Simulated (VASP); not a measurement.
# SiO2 (P4_2/mnm) in VASP: further runs

The runs below take SiO2 through relaxation of cell and atoms, with PBEsol, LDA.

Program: VASP 6.6.1. These are calculated values, not measurements. Logs are shortened: lines on timing, memory, paths and dates and some standing lists are left out, and cuts for length are marked.

### 1 The crystal as given

The structure is tetragonal, space group P4_2/mnm (No. 136). The conventional cell has a = 4.147 Å, b = 4.147 Å, c = 2.704 Å, α = 90.00°, β = 90.00°, γ = 90.00°. Around Si (site symmetry mmm) lie 6 O at 1.77 to 1.79 Å. O (site symmetry m2m) has 3 Si at 1.77 to 1.79 Å as nearest neighbours.

### 2 Relaxation of cell and atoms, PBEsol

The input, INCAR:

```
  ALGO = Fast
  EDIFF = 1E-6
  EDIFFG = -0.01
  ENCUT = 600
  GGA = PS
  IBRION = 2
  ISIF = 3
  ISMEAR = 0
  KPAR = 2
  LASPH = T
  LCHARG = F
  LREAL = F
  LWAVE = F
  NELM = 80
  NSW = 60
  PREC = Accurate
  SIGMA = 0.02
```

The input, KPOINTS:

```
k-points
0
Gamma
  2 2 3
```

The input, POSCAR:

```
SiO2
1.0
    4.1474130400      0.0000000000      0.0000000000
    0.0000000000      4.1474130400      0.0000000000
    0.0000000000      0.0000000000      2.7037501700
Si O
2 4
Direct
    0.5000000000      0.5000000000      0.5000000000
    0.0000000000      0.0000000000      0.0000000000
    0.6942292300      0.6942292300      0.0000000000
    0.8057707700      0.1942292300      0.5000000000
    0.3057707700      0.3057707700      0.0000000000
    0.1942292300      0.8057707700      0.5000000000
```

Potentials or basis: VASP PAW PBE potentials, release 64 (Si, O).

Launch:

```bash
$ cat potpaw_PBE.64/Si/POTCAR potpaw_PBE.64/O/POTCAR > POTCAR
$ mpirun -np 2 vasp_std > vasp.out
```

OUTCAR:

```text
EDIFF = 1E-6
   EDIFFG = -0.01
   ENCUT = 600
   GGA = PS
   IBRION = 2
   ISIF = 3
   ISMEAR = 0
   LASPH = T
   LREAL = F
   NELM = 80
   NSW = 60
   PREC = Accurate

 ion  position               nearest neighbor table
   1  0.500  0.500  0.500-   3 1.77   5 1.77   3 1.77   5 1.77   4 1.79   6 1.79
   2  0.000  0.000  0.000-   4 1.77   6 1.77   4 1.77   6 1.77   5 1.79   3 1.79
   3  0.694  0.694  0.000-   1 1.77   1 1.77   2 1.79
   4  0.806  0.194  0.500-   2 1.77   2 1.77   1 1.79
   5  0.306  0.306  0.000-   1 1.77   1 1.77   2 1.79
   6  0.194  0.806  0.500-   2 1.77   2 1.77   1 1.79

  LATTYP: Found a simple tetragonal cell.
 ALAT       =     4.1474130400
 C/A-ratio  =     0.6519124437

  Lattice vectors:

 A1 = (   4.1474130400,   0.0000000000,   0.0000000000)
 A2 = (   0.0000000000,   4.1474130400,   0.0000000000)
 A3 = (   0.0000000000,   0.0000000000,   2.7037501700)

Analysis of symmetry for initial positions (statically):
=====================================================================
 Subroutine PRICEL returns:
 Original cell was already a primitive cell.

 Routine SETGRP: Setting up the symmetry group for a
 simple tetragonal supercell.

 Subroutine GETGRP returns: Found 16 space group operations
 (whereof  8 operations were pure point group operations)
 out of a pool of 16 trial point group operations.

The static configuration has the point symmetry D_2h.
 The point group associated with its full space group is D_4h.

Analysis of symmetry for dynamics (positions and initial velocities):
=====================================================================
 Subroutine PRICEL returns:
 Original cell was already a primitive cell.

 Routine SETGRP: Setting up the symmetry group for a
 simple tetragonal supercell.

 Subroutine GETGRP returns: Found 16 space group operations
 (whereof  8 operations were pure point group operations)
 out of a pool of 16 trial point group operations.

The dynamic configuration has the point symmetry D_2h.
 The point group associated with its full space group is D_4h.

 Subroutine INISYM returns: Found 16 space group operations
 (whereof  8 operations are pure point group operations),
 and found     1 'primitive' translations

----------------------------------------------------------------------------------------

                                     Primitive cell

  volume of cell :      46.5073

  direct lattice vectors                    reciprocal lattice vectors
     4.147413040  0.000000000  0.000000000     0.241114157  0.000000000  0.000000000
     0.000000000  4.147413040  0.000000000     0.000000000  0.241114157  0.000000000
     0.000000000  0.000000000  2.703750170     0.000000000  0.000000000  0.369856657

  length of vectors
     4.147413040  4.147413040  2.703750170     0.241114157  0.241114157  0.369856657

  position of ions in fractional coordinates (direct lattice)
     0.500000000  0.500000000  0.500000000
     0.000000000  0.000000000  0.000000000
     0.694229230  0.694229230  0.000000000
     0.805770770  0.194229230  0.500000000
     0.305770770  0.305770770  0.000000000
     0.194229230  0.805770770  0.500000000

  ion indices of the primitive-cell ions
   primitive index   ion index
                 1           1
                 2           2
                 3           3
                 4           4
                 5           5
                 6           6

----------------------------------------------------------------------------------------

 KPOINTS: k-points

Automatic generation of k-mesh.
 Grid dimensions read from file:
 generate k-points for:    2    2    3

 Generating k-lattice:

  Cartesian coordinates                     Fractional coordinates (reciprocal lattice)
     0.120557079  0.000000000  0.000000000     0.500000000  0.000000000  0.000000000
     0.000000000  0.120557079  0.000000000     0.000000000  0.500000000  0.000000000
     0.000000000  0.000000000  0.123285552     0.000000000  0.000000000  0.333333333

  Length of vectors
     0.120557079  0.120557079  0.123285552

  Shift w.r.t. Gamma in fractional coordinates (k-lattice)
     0.000000000  0.000000000  0.000000000

 Subroutine IBZKPT returns following result:
 ===========================================

 Found      6 irreducible k-points:

 Following reciprocal coordinates:
            Coordinates               Weight
  0.000000  0.000000  0.000000      1.000000
  0.500000  0.000000  0.000000      2.000000
  0.500000  0.500000  0.000000      1.000000
  0.000000  0.000000  0.333333      2.000000
  0.500000  0.000000  0.333333      4.000000
  0.500000  0.500000  0.333333      2.000000
   k-points           NKPTS =      6   k-points in BZ     NKDIM =      6   number of bands    NBANDS=     20
   number of dos      NEDOS =    301   number of ions     NIONS =      6
   total plane-waves  NPLWV =  31104
   dimension x,y,z NGX =    36 NGY =   36 NGZ =   24
   dimension x,y,z NGXF=    72 NGYF=   72 NGZF=   48
   ions per type =               2   4
   NGX,Y,Z   is equivalent  to a cutoff of  14.43, 14.43, 14.76 a.u.
   NGXF,Y,Z  is equivalent  to a cutoff of  28.86, 28.86, 29.51 a.u.
 SYSTEM =  unknown system
   PREC   = accura    normal or accurate (medium, high low for compatibility)
   ISTART =      0    job   : 0-new  1-cont  2-samecut
   ICHARG =      2    charge: 1-file 2-atom 10-const
   ISPIN  =      1    spin polarized calculation?
   LNONCOLLINEAR =      F non collinear calculations
   LSORBIT =      F    spin-orbit coupling
   LASPH  =      T    aspherical Exc in radial PAW
   ENCUT  =  600.0 eV  44.10 Ry    6.64 a.u.   8.28  8.28  5.40*2*pi/ulx,y,z
   NELM   =     80;   NELMIN=  2; NELMDL= -5     # of ELM steps
   EDIFF  = 0.1E-05   stopping-criterion for ELM
   LREAL  =      F    real-space projection
   EDIFFG = -.1E-01   stopping-criterion for IOM
   NSW    =     60    number of steps for IOM
   IBRION =      2    ionic relax: 0-MD 1-quasi-New 2-CG
   NFREE  =      1    steps in history (QN), initial steepest desc. (CG)
   ISIF   =      3    stress and relaxation
   ISYM   =      2    0-nonsym 1-usesym 2-fastsym
   POTIM  = 0.5000    time-step for ionic-motion
   TEBEG  =    0.0;   TEEND  =   0.0 temperature during run
   PSTRESS=    0.0 pullay stress
   NELECT =      32.0000    total number of electrons
   NUPDOWN=      -1.0000    fix difference up-down
   EMIN   =  10.00;   EMAX   =-10.00  energy-range for DOS
   EFERMI =   0.00;   METHOD = LEGACY
   ISMEAR =     0;   SIGMA  =   0.02  broadening in eV -4-tet -1-fermi 0-gaus
   EFERMI_NEDOS =   21; number of points for ismear=-14 and -15
   IALGO  =     68    algorithm
   IMIX   =      4    mixing-type and parameters
     AMIX     =   0.40;   BMIX     =  1.00
     AMIX_MAG =   1.60;   BMIX_MAG =  1.00
  volume/ion in A,a.u.               =       7.75        52.31
  Fermi-wavevector in a.u.,A,eV,Ry     =   1.445277  2.731178 28.420200  2.088826
  Thomas-Fermi vector in A             =   2.563477
   LORBIT       =      0    0 simple, 1 ext, 2 COOP (PROOUT), +10 PAW based schemes
   GGA     = PS    functional components
   LHFCALC =     F    Hartree Fock is set to
   AEXX    =    0.0000 exact exchange contribution
   IVDW    =     0    specifies the selected vdW correction
   LEPSILON=     F    determine dielectric tensor
   LRPA    =     F    only Hartree local field effects (RPA)
 conjugate gradient relaxation of ions
 non-spin polarized calculation
 RMM-DIIS sequential band-by-band and
 Gauss-broadening in eV      SIGMA  =   0.02
  energy-cutoff  :      600.00
  volume of cell :       46.51
 maximum number of plane-waves:      1568
 NGX is ok and might be reduce to    36
   NGX = 17   NGY = 17   NGZ = 11

--------------------------------------- Ionic step        1  -------------------------------------------

 number of electron      31.9999986 magnetization

 Free energy of the ion-electron system (eV)
  ---------------------------------------------------
  ext. energy  EPLUGINS =         0.00000000
  ---------------------------------------------------
  free energy    TOTEN  =       -48.86770640 eV

  energy without entropy =      -48.86770640  energy(sigma->0) =      -48.86770640

------------------------ aborting loop because EDIFF is reached ----------------------------------------

  FORCE on cell =-STRESS in cart. coord.  units (eV):
  Direction    XX          YY          ZZ          XY          YZ          ZX
  --------------------------------------------------------------------------------------
  -------------------------------------------------------------------------------------
  Total        1.5558885      1.5558885      0.0805306      0.0000000      0.0000000      0.0000000
  in kB       53.6003862     53.6003862      2.7742806      0.0000000      0.0000000      0.0000000
  external PRESSURE =      36.6583510 kB  Pullay stress =       0.0000000 kB
[... 185 lines left out ...]
  energy  without entropy=      -48.8805779179  energy(sigma->0) =      -48.88057792

--------------------------------------- Ionic step        6  -------------------------------------------

 number of electron      31.9999996 magnetization

 Free energy of the ion-electron system (eV)
  ---------------------------------------------------
  ext. energy  EPLUGINS =         0.00000000
  ---------------------------------------------------
  free energy    TOTEN  =       -48.88065414 eV

  energy without entropy =      -48.88065414  energy(sigma->0) =      -48.88065414

 E-fermi :   8.1725     XC(G=0): -12.4694

 val. band max:        8.0407452918   @ k =   0.0000   0.0000   0.0000
 cond. band min:      13.3567423432   @ k =   0.0000   0.0000   0.0000
 fundamental gap:      5.3159970514
 Fermi energy:         8.1725349896

 k-point     1 :       0.0000    0.0000    0.0000
  band No.  band energies     occupation
      1     -14.4119      2.00000
      2     -10.7651      2.00000
      3     -10.7651      2.00000
      4     -10.5037      2.00000
      5      -2.8553      2.00000
      6       1.6285      2.00000
[... 12 lines left out ...]
     19      16.1557      0.00000
[... 147 lines left out ...]
  FREE ENERGIE OF THE ION-ELECTRON SYSTEM (eV)
  ---------------------------------------------------
  free  energy   TOTEN  =       -48.8806541383 eV

  energy  without entropy=      -48.8806541383  energy(sigma->0) =      -48.88065414

 reached required accuracy - stopping structural energy minimisation
```

Run time: 22 s. Hardware: 2 MPI ranks of Intel Xeon Platinum 8375C at 2.90GHz (Ice Lake), shared host; peak memory 0.16 GiB.

Results:

```
Free energy                            : -48.8807 eV
Relaxed volume                         : 7.85 Å³/atom
Relaxed cell                           : a = 4.183 Å, b = 4.183 Å, c = 2.693 Å, α = 90.00°, β = 90.00°, γ = 90.00°
Space group after relaxing (to 0.05 Å) : P4_2/mnm (No. 136)
Energy gained by relaxing              : 2.2 meV/atom
Ionic steps                            : 6
Pressure after relaxing                : 0.0 GPa
Largest force after relaxing           : 0.010 eV/Å
Band gap on the k mesh                 : 5.32 eV, direct
```

Forces on the atoms (eV/Å):
```
Si   0.000  0.000  0.000
Si   0.000  0.000  0.000
O    0.007  0.007  0.000
O   -0.007  0.007  0.000
O   -0.007 -0.007  0.000
O    0.007 -0.007  0.000
```

The path:
```
step  energy change (eV)  largest force (eV/Å)  pressure (GPa)  volume (Å³)
   1              0.0000                0.1490            3.67        46.51
   2             -0.0001                0.2885           -4.50        47.71
   3             -0.0107                0.0736           -0.56        47.10
   4             -0.0129                0.0275            0.22        47.06
   5             -0.0129                0.0300            0.16        47.07
   6             -0.0129                0.0099            0.00        47.11
```

Final structure:
```cif
data_structure
_symmetry_space_group_name_H-M 'P 1'
_symmetry_Int_Tables_number 1
_cell_length_a 4.1827
_cell_length_b 4.1827
_cell_length_c 2.6928
_cell_angle_alpha 90.000
_cell_angle_beta 90.000
_cell_angle_gamma 90.000
_cell_volume 47.11
loop_
_atom_site_label
_atom_site_type_symbol
_atom_site_fract_x
_atom_site_fract_y
_atom_site_fract_z
_atom_site_occupancy
Si1 Si 0.50000 0.50000 0.50000 1
Si2 Si 0.00000 0.00000 0.00000 1
O1 O 0.69422 0.69422 0.00000 1
O2 O 0.80578 0.19422 0.50000 1
O3 O 0.30578 0.30578 0.00000 1
O4 O 0.19422 0.80578 0.50000 1
```

Levels at points of the mesh, in eV from the valence-band top:
```csv
k point,band 12,band 13,band 14,band 15,band 16,band 17,band 18,band 19,band 20
"(0.00, 0.00, 0.00)",-3.17,-2.55,-0.88,-0.88,0.00,5.32,6.34,8.12,8.12
"(0.50, 0.00, 0.00)",-3.89,-2.71,-2.71,-1.06,-1.06,7.43,7.43,8.71,8.71
"(0.50, 0.50, 0.00)",-3.31,-2.72,-2.72,-2.25,-2.25,7.12,7.12,9.72,9.72
```

Caveat: the k mesh is coarse (spacing up to 0.77 Å⁻¹), so the values aren't converged; the PAW data sets were made with another functional, which shifts forces and pressure a little. Zero-point motion and thermal expansion aren't in these numbers.

(Part 1 of 2 ends here.)
